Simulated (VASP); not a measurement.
# CuCl (F-43m) in VASP: settings compared, part 3 of 3

VASP 6.6.1. Earlier steps stand in the parts before.

## 6. G0W0 quasiparticle levels, PBE

POSCAR

```
CuCl
1.0
    0.0000000000      2.7100000000      2.7100000000
    2.7100000000      0.0000000000      2.7100000000
    2.7100000000      2.7100000000      0.0000000000
Cu Cl
1 1
Direct
    0.0000000000      0.0000000000      0.0000000000
    0.2500000000      0.2500000000      0.2500000000
```

INCAR.step1

```
SYSTEM = CuCl
  PREC = Accurate
  ENCUT = 500
  EDIFF = 1E-8
  ISMEAR = 0
  SIGMA = 0.01
  LREAL = .False.
  LASPH = .True.
  NELM = 80
  ALGO = Normal
  LWAVE = .True.
  LCHARG = .False.
  GGA = PE
```

INCAR.step2

```
SYSTEM = CuCl
  PREC = Accurate
  ENCUT = 500
  EDIFF = 1E-8
  ISMEAR = 0
  SIGMA = 0.01
  LREAL = .False.
  LASPH = .True.
  NELM = 1
  ALGO = Exact
  LWAVE = .True.
  LCHARG = .False.
  GGA = PE
  NBANDS = 196
  LOPTICS = .True.
  ISTART = 1
```

INCAR.step3

```
SYSTEM = CuCl
  PREC = Accurate
  ENCUT = 500
  EDIFF = 1E-8
  ISMEAR = 0
  SIGMA = 0.01
  LREAL = .False.
  LASPH = .True.
  ALGO = EVGW0
  LWAVE = .False.
  LCHARG = .False.
  GGA = PE
  NELMGW = 1
  NBANDS = 196
  ENCUTGW = 113.3
  NOMEGA = 48
  PRECFOCK = Fast
  ISTART = 1
  NBANDSGW = 17
```

KPOINTS

```
Automatic mesh
0
Gamma
  4 4 4
  0 0 0
```

Potentials or basis: VASP PAW PBE potentials, release 64 (Cu_GW, Cl_GW).

Run with:

```
cat potpaw_PBE.64/Cu_GW/POTCAR potpaw_PBE.64/Cl_GW/POTCAR > POTCAR
cp INCAR.step1 INCAR
mpirun -np 1 vasp_std > vasp.out
cp INCAR.step2 INCAR
mpirun -np 1 vasp_std > vasp.out
cp INCAR.step3 INCAR
mpirun -np 1 vasp_std > vasp.out
```

OUTCAR:

```text
SYSTEM = CuCl
   PREC = Accurate
   ENCUT = 500
   EDIFF = 1E-8
   ISMEAR = 0
   LREAL = .False.
   LASPH = .True.
   GGA = PE
   NELMGW = 1
   ENCUTGW = 113.3
   PRECFOCK = Fast
   ISTART = 1

 ion  position               nearest neighbor table
   1  0.000  0.000  0.000-   2 2.35   2 2.35   2 2.35   2 2.35
   2  0.250  0.250  0.250-   1 2.35   1 2.35   1 2.35   1 2.35

  LATTYP: Found a face centered cubic cell.
 ALAT       =     5.4200000000

  Lattice vectors:

 A1 = (   0.0000000000,   2.7100000000,   2.7100000000)
 A2 = (   2.7100000000,   0.0000000000,   2.7100000000)
 A3 = (   2.7100000000,   2.7100000000,   0.0000000000)

Analysis of symmetry for initial positions (statically):
=====================================================================
 Subroutine PRICEL returns:
 Original cell was already a primitive cell.

 Routine SETGRP: Setting up the symmetry group for a
 face centered cubic supercell.

 Subroutine GETGRP returns: Found 24 space group operations
 (whereof 24 operations were pure point group operations)
 out of a pool of 48 trial point group operations.

The static configuration has the point symmetry T_d .

Analysis of symmetry for dynamics (positions and initial velocities):
=====================================================================
 Subroutine PRICEL returns:
 Original cell was already a primitive cell.

 Routine SETGRP: Setting up the symmetry group for a
 face centered cubic supercell.

 Subroutine GETGRP returns: Found 24 space group operations
 (whereof 24 operations were pure point group operations)
 out of a pool of 48 trial point group operations.

The dynamic configuration has the point symmetry T_d .

 Subroutine INISYM returns: Found 24 space group operations
 (whereof 24 operations are pure point group operations),
 and found     1 'primitive' translations
[... 75 lines left out ...]
   LASPH  =      T    aspherical Exc in radial PAW
   ENCUT  =  500.0 eV  36.75 Ry    6.06 a.u.   6.99  6.99  6.99*2*pi/ulx,y,z
   NELM   =     60;   NELMIN=  2; NELMDL=  0     # of ELM steps
   EDIFF  = 0.1E-07   stopping-criterion for ELM
   LREAL  =      F    real-space projection
   EDIFFG = 0.1E-06   stopping-criterion for IOM
   NSW    =      0    number of steps for IOM
   IBRION =     -1    ionic relax: 0-MD 1-quasi-New 2-CG
   NFREE  =      0    steps in history (QN), initial steepest desc. (CG)
   ISIF   =      0    stress and relaxation
   ISYM   =      3    0-nonsym 1-usesym 2-fastsym
   POTIM  = 0.5000    time-step for ionic-motion
   TEBEG  =    0.0;   TEEND  =   0.0 temperature during run
   PSTRESS=    0.0 pullay stress
   NELECT =      18.0000    total number of electrons
   NUPDOWN=      -1.0000    fix difference up-down
   EMIN   =  10.00;   EMAX   =-10.00  energy-range for DOS
   EFERMI =   0.00;   METHOD = LEGACY
   ISMEAR =     0;   SIGMA  =   0.01  broadening in eV -4-tet -1-fermi 0-gaus
   EFERMI_NEDOS =   21; number of points for ismear=-14 and -15
   IALGO  =     38    algorithm
   IMIX   =      4    mixing-type and parameters
     AMIX     =   0.40;   BMIX     =  1.00
     AMIX_MAG =   1.60;   BMIX_MAG =  1.00
  volume/ion in A,a.u.               =      19.90       134.31
  Fermi-wavevector in a.u.,A,eV,Ry     =   1.256569  2.374571 21.483135  1.578966
  Thomas-Fermi vector in A             =   2.390271
   LORBIT       =      0    0 simple, 1 ext, 2 COOP (PROOUT), +10 PAW based schemes
   GGA     = PE    functional components
   LHFCALC =     T    Hartree Fock is set to
   PRECFOCK=fast      Normal, Fast or Accurate (Low or Medium for compatibility)
   ENCUT4O =  -1.0   cutoff for four orbital integrals eV
   NKREDX  =     1    reduce k-point grid by
   NKREDY  =     1    reduce k-point grid by
   NKREDZ  =     1    reduce k-point grid by
   AEXX    =    1.0000 exact exchange contribution
   HFSCREEN=    0.0000 screening length (either q_TF or 0.3 A-1)
   HFSCREENC=   0.0000 screening length for correlation (either q_TF or 0.3 A-1)
   ENCUTFOCK=  -1.0 apply spherical cutoff to Coloumb kernel
   IVDW    =     0    specifies the selected vdW correction
   LEPSILON=     F    determine dielectric tensor
   LRPA    =     F    only Hartree local field effects (RPA)
   LRPAFORCE           =     F    calculate RPA forces
   ENCUTGW             = 113.3    cutoff for response function in eV
   ENCUTGWSOFT         =  90.6    soft cutoff for Coulomb kernel in GW response function in eV
   ENCUTLF             =  -1.0    cutoff for local field effects
   NELMGW              =     1    number of iterations in solving QP/BSE equation
   NELMHF              =     1    number of iterations in the inner HF iteration
   NKREDLFX            =     1    NKREDLFY  =   1   NKREDLFZ  =   1
 non-spin polarized calculation
 Gauss-broadening in eV      SIGMA  =   0.01
  energy-cutoff  :      500.00
  volume of cell :       39.81
 maximum number of plane-waves:      1036
  NGX = 16; NGY = 16; NGZ = 16
   NGX = 13   NGY = 13   NGZ = 13
 maximum number of plane-waves:       116
 NGX is ok and might be reduce to    14

 QP shifts <psi_nk| G(iteration)W_0 |psi_nk>: iteration 1
 for sc-GW calculations column KS-energies equals QP-energies in previous step
 and V_xc(KS)=  KS-energies - (<T + V_ion + V_H > + <T+V_H+V_ion>^1  + <V_x>^1)

 k-point   1 :       0.0000    0.0000    0.0000
  band No.  KS-energies  QP-energies   sigma(KS)   V_xc(KS)     V^pw_x(r,r')   Z            occupation Imag(sigma)

      1     -13.9976     -14.5233     -15.7662     -14.9186     -24.1793       0.6202       2.0000       1.3347
      2      -1.9020      -2.8260     -16.5644     -15.2047     -21.1865       0.6796       2.0000       0.3234
      3      -1.9020      -2.8260     -16.5644     -15.2047     -21.1865       0.6796       2.0000       0.3234
      4      -1.9020      -2.8260     -16.5644     -15.2047     -21.1865       0.6796       2.0000       0.3234
      5       1.5450       0.5043     -20.5476     -18.9146     -28.4817       0.6373       2.0000       0.2187
      6       1.5450       0.5043     -20.5476     -18.9146     -28.4817       0.6373       2.0000       0.2187
[... 143 lines left out ...]
      3      -2.7238      -3.7667     -15.0842     -13.5880     -18.9172       0.6970       2.0000       0.3078
      4      -2.1125      -3.1141     -15.4167     -13.9971     -18.8180       0.7056       2.0000       0.2459
      5       1.3598       0.3167     -19.1031     -17.4802     -26.4821       0.6427       2.0000       0.2422
      6       1.4543       0.4369     -20.3766     -18.7772     -28.2979       0.6361       2.0000       0.2335
[... 9 lines left out ...]
     16      16.5707      17.0512      -9.8295     -10.4484      -4.3916       0.7764       0.0000      -0.5250
     17      16.8238      17.7146     -10.7580     -11.9064      -4.9504       0.7757       0.0000      -0.5166
```

OUTCAR.step2:

```text
SYSTEM = CuCl
   PREC = Accurate
   ENCUT = 500
   EDIFF = 1E-8
[... 729 lines left out ...]
  --------------------------------------------------------------------------------------------------------------
     0.00000    17.75642    17.75642    17.75642    -0.00000    -0.00000    -0.00000
     2.15502     7.18657     7.18657     7.18657    -0.00000    -0.00000    -0.00000
     4.31004     6.30900     6.30900     6.30900     0.00000     0.00000    -0.00000
     6.46506     3.14249     3.14249     3.14249    -0.00000     0.00000     0.00000
     8.62008     3.88233     3.88233     3.88233    -0.00000     0.00000     0.00000
    10.77510    -0.14483    -0.14483    -0.14483    -0.00000     0.00000     0.00000
[... 92 lines left out ...]
   211.19190     0.98462     0.98462     0.98462     0.00000     0.00000     0.00000
   213.34692     0.98498     0.98498     0.98498     0.00000     0.00000     0.00000
```

Wall time 3.3 min (1 thread of Intel Xeon Platinum 8488C (Sapphire Rapids), shared host); peak memory 0.4 GiB.

What came out:

| Item | Value |
| --- | --- |
| Quasiparticle gap | 1.77 eV |
| Least direct quasiparticle gap | 1.77 eV |
| Band gap of the starting levels on the mesh | 0.52 eV |
| Least direct gap of the starting levels on the mesh | 0.52 eV |

Caveat: the k points lie up to 0.50 Å⁻¹ apart; screening cutoff and mesh are small and nothing is extrapolated, so the quasiparticle values aren't converged.

Checking the settings:

There is a warning in the output of one of the VASP runs behind these results (CuCl, GW on PBE, 4×4×4 mesh):

```
Automatic setting of frequency mesh for GW failed. Frequency mesh
properly not suitable for determining QP energies. Consider
increasing number of kpoints.
```

The frequency grid, with NOMEGA = 48 and OMEGAMAX left to VASP, is too coarse for a Kohn–Sham gap of 0.52 eV. The warning speaks of k-points, but it appears when OMEGAMAX/NOMEGA is more than about half the Kohn–Sham gap, and a denser frequency grid ends it on the same k mesh.

So the calculation was run again with these lines in the INCAR, and nothing else changed:

```
NOMEGA = 128
OMEGAMAX = 30
```

The warning no longer appears. A third run, with NOMEGA = 224, tests whether that is enough.

|  | first run | second run | third run |
| --- | --- | --- | --- |
| quasiparticle gap (eV) | 1.77 | 1.67 | 1.54 |

The gap is not yet settled: the two finer grids differ by 0.13 eV. VASP's default broadening (CSHIFT) shrinks with the grid's spacing, so finer grids also sharpen the poles, and the three values, 1.54 to 1.77 eV, show the uncertainty from this source. The k mesh, the bands and the response cutoff are unchanged, so this says nothing about their convergence.

All runs used VASP 6.6.1, the later ones in a build with local bug fixes that don't change this comparison. The second took 105 s on one core of an Intel Xeon 6975P-C, on a shared host.
